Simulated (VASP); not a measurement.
Input of a VASP 6.6.1 run:

File INCAR:

```
SYSTEM = Y2MgC2
PREC     = Accurate       ! precision mode
ENCUT    = 600            ! plane-wave cutoff, eV
EDIFF    = 1E-6           ! SCF threshold, eV
ISMEAR   = 0              ! smearing method
SIGMA    = 0.1            ! smearing width, eV
LREAL    = .FALSE.        ! projectors in reciprocal space
LASPH    = .TRUE.         ! aspherical terms in the spheres
NELM     = 200            ! most SCF steps
ALGO     = Normal         ! electronic algorithm
ISIF     = 2              ! what is computed and relaxed
LWAVE    = .FALSE.        ! write WAVECAR
LCHARG   = .FALSE.        ! write CHGCAR
ISPIN    = 2              ! spin polarisation
MAGMOM   = 0 0 0 1 1      ! initial moments
LORBIT   = 11             ! projections on sites
LMAXMIX  = 4              ! l up to which the mixer works
GGA      = PE             ! functional
NBANDS   = 32             ! bands
GGA_COMPAT= .FALSE.
```

KPOINTS

```
Automatic mesh
0
G
  4 4 4
  0 0 0
```

Contents of POSCAR:

```
Y2MgC2
1.0
    5.5121847215      0.0000000000      0.0000000000
    0.0000000000      5.5121847215      0.0000000000
    0.0000000000      0.0000000000      3.9879885467
Y Mg C
2 1 2
Direct
    0.5000000000      0.0000000000      0.0000000000
    0.0000000000      0.5000000000      0.0000000000
    0.0000000000      0.0000000000      0.0000000000
    0.5000000000      0.5000000000      0.3405762921
    0.5000000000      0.5000000000      0.6594237079
```

Potentials or basis: VASP PAW PBE potentials, release 64 (Y_sv, Mg_sv, C).

Run with:

```sh
$ cat potpaw_PBE.64/Y_sv/POTCAR potpaw_PBE.64/Mg_sv/POTCAR potpaw_PBE.64/C/POTCAR > POTCAR
$ mpirun -np 1 vasp_std > vasp.out
```

Predict the pressure.

0.0 GPa.

Predict the largest force.

0.112 eV/Å.

What does it give for the net moment?

0.00 μB per cell.

Forces on the atoms (eV/Å):
```
Y    0.000  0.000  0.000
Y    0.000  0.000  0.000
Mg   0.000  0.000  0.000
C    0.000  0.000 -0.112
C    0.000  0.000  0.112
```

Caveat: the k points lie up to 0.39 Å⁻¹ apart, too coarse for converged energies and pressures of a metal; the cutoff is under 1.25 times the usual one of these potentials, so pressure, stress and relaxed cells hold a basis-set (Pulay) error.

A closer look at the VASP input:

There is a fault in the input of the VASP run above. ENCUT = 600 eV leaves little margin over the default cutoff (ENMAX) of the Mg_sv potential. An incomplete basis shows most in the stress, where it acts as a false pressure (Pulay stress), and so also in a relaxed cell. The usual choice for stresses is about 1.3 times the largest ENMAX.

The run was repeated with this line in the INCAR, and nothing else changed:

```
ENCUT = 650
```

|  | first run | second run |
| --- | --- | --- |
| pressure (GPa) | -0.03 | -0.12 |
| largest force on an atom (eV/Å) | 0.112 | 0.112 |

Here the changes are small in absolute terms, which could only be known by checking.

Both runs used VASP 6.6.1, the later one in a build with local bug fixes that don't change this comparison. The second took 190 s on one core of an Intel Xeon 6975P-C, on a shared host.
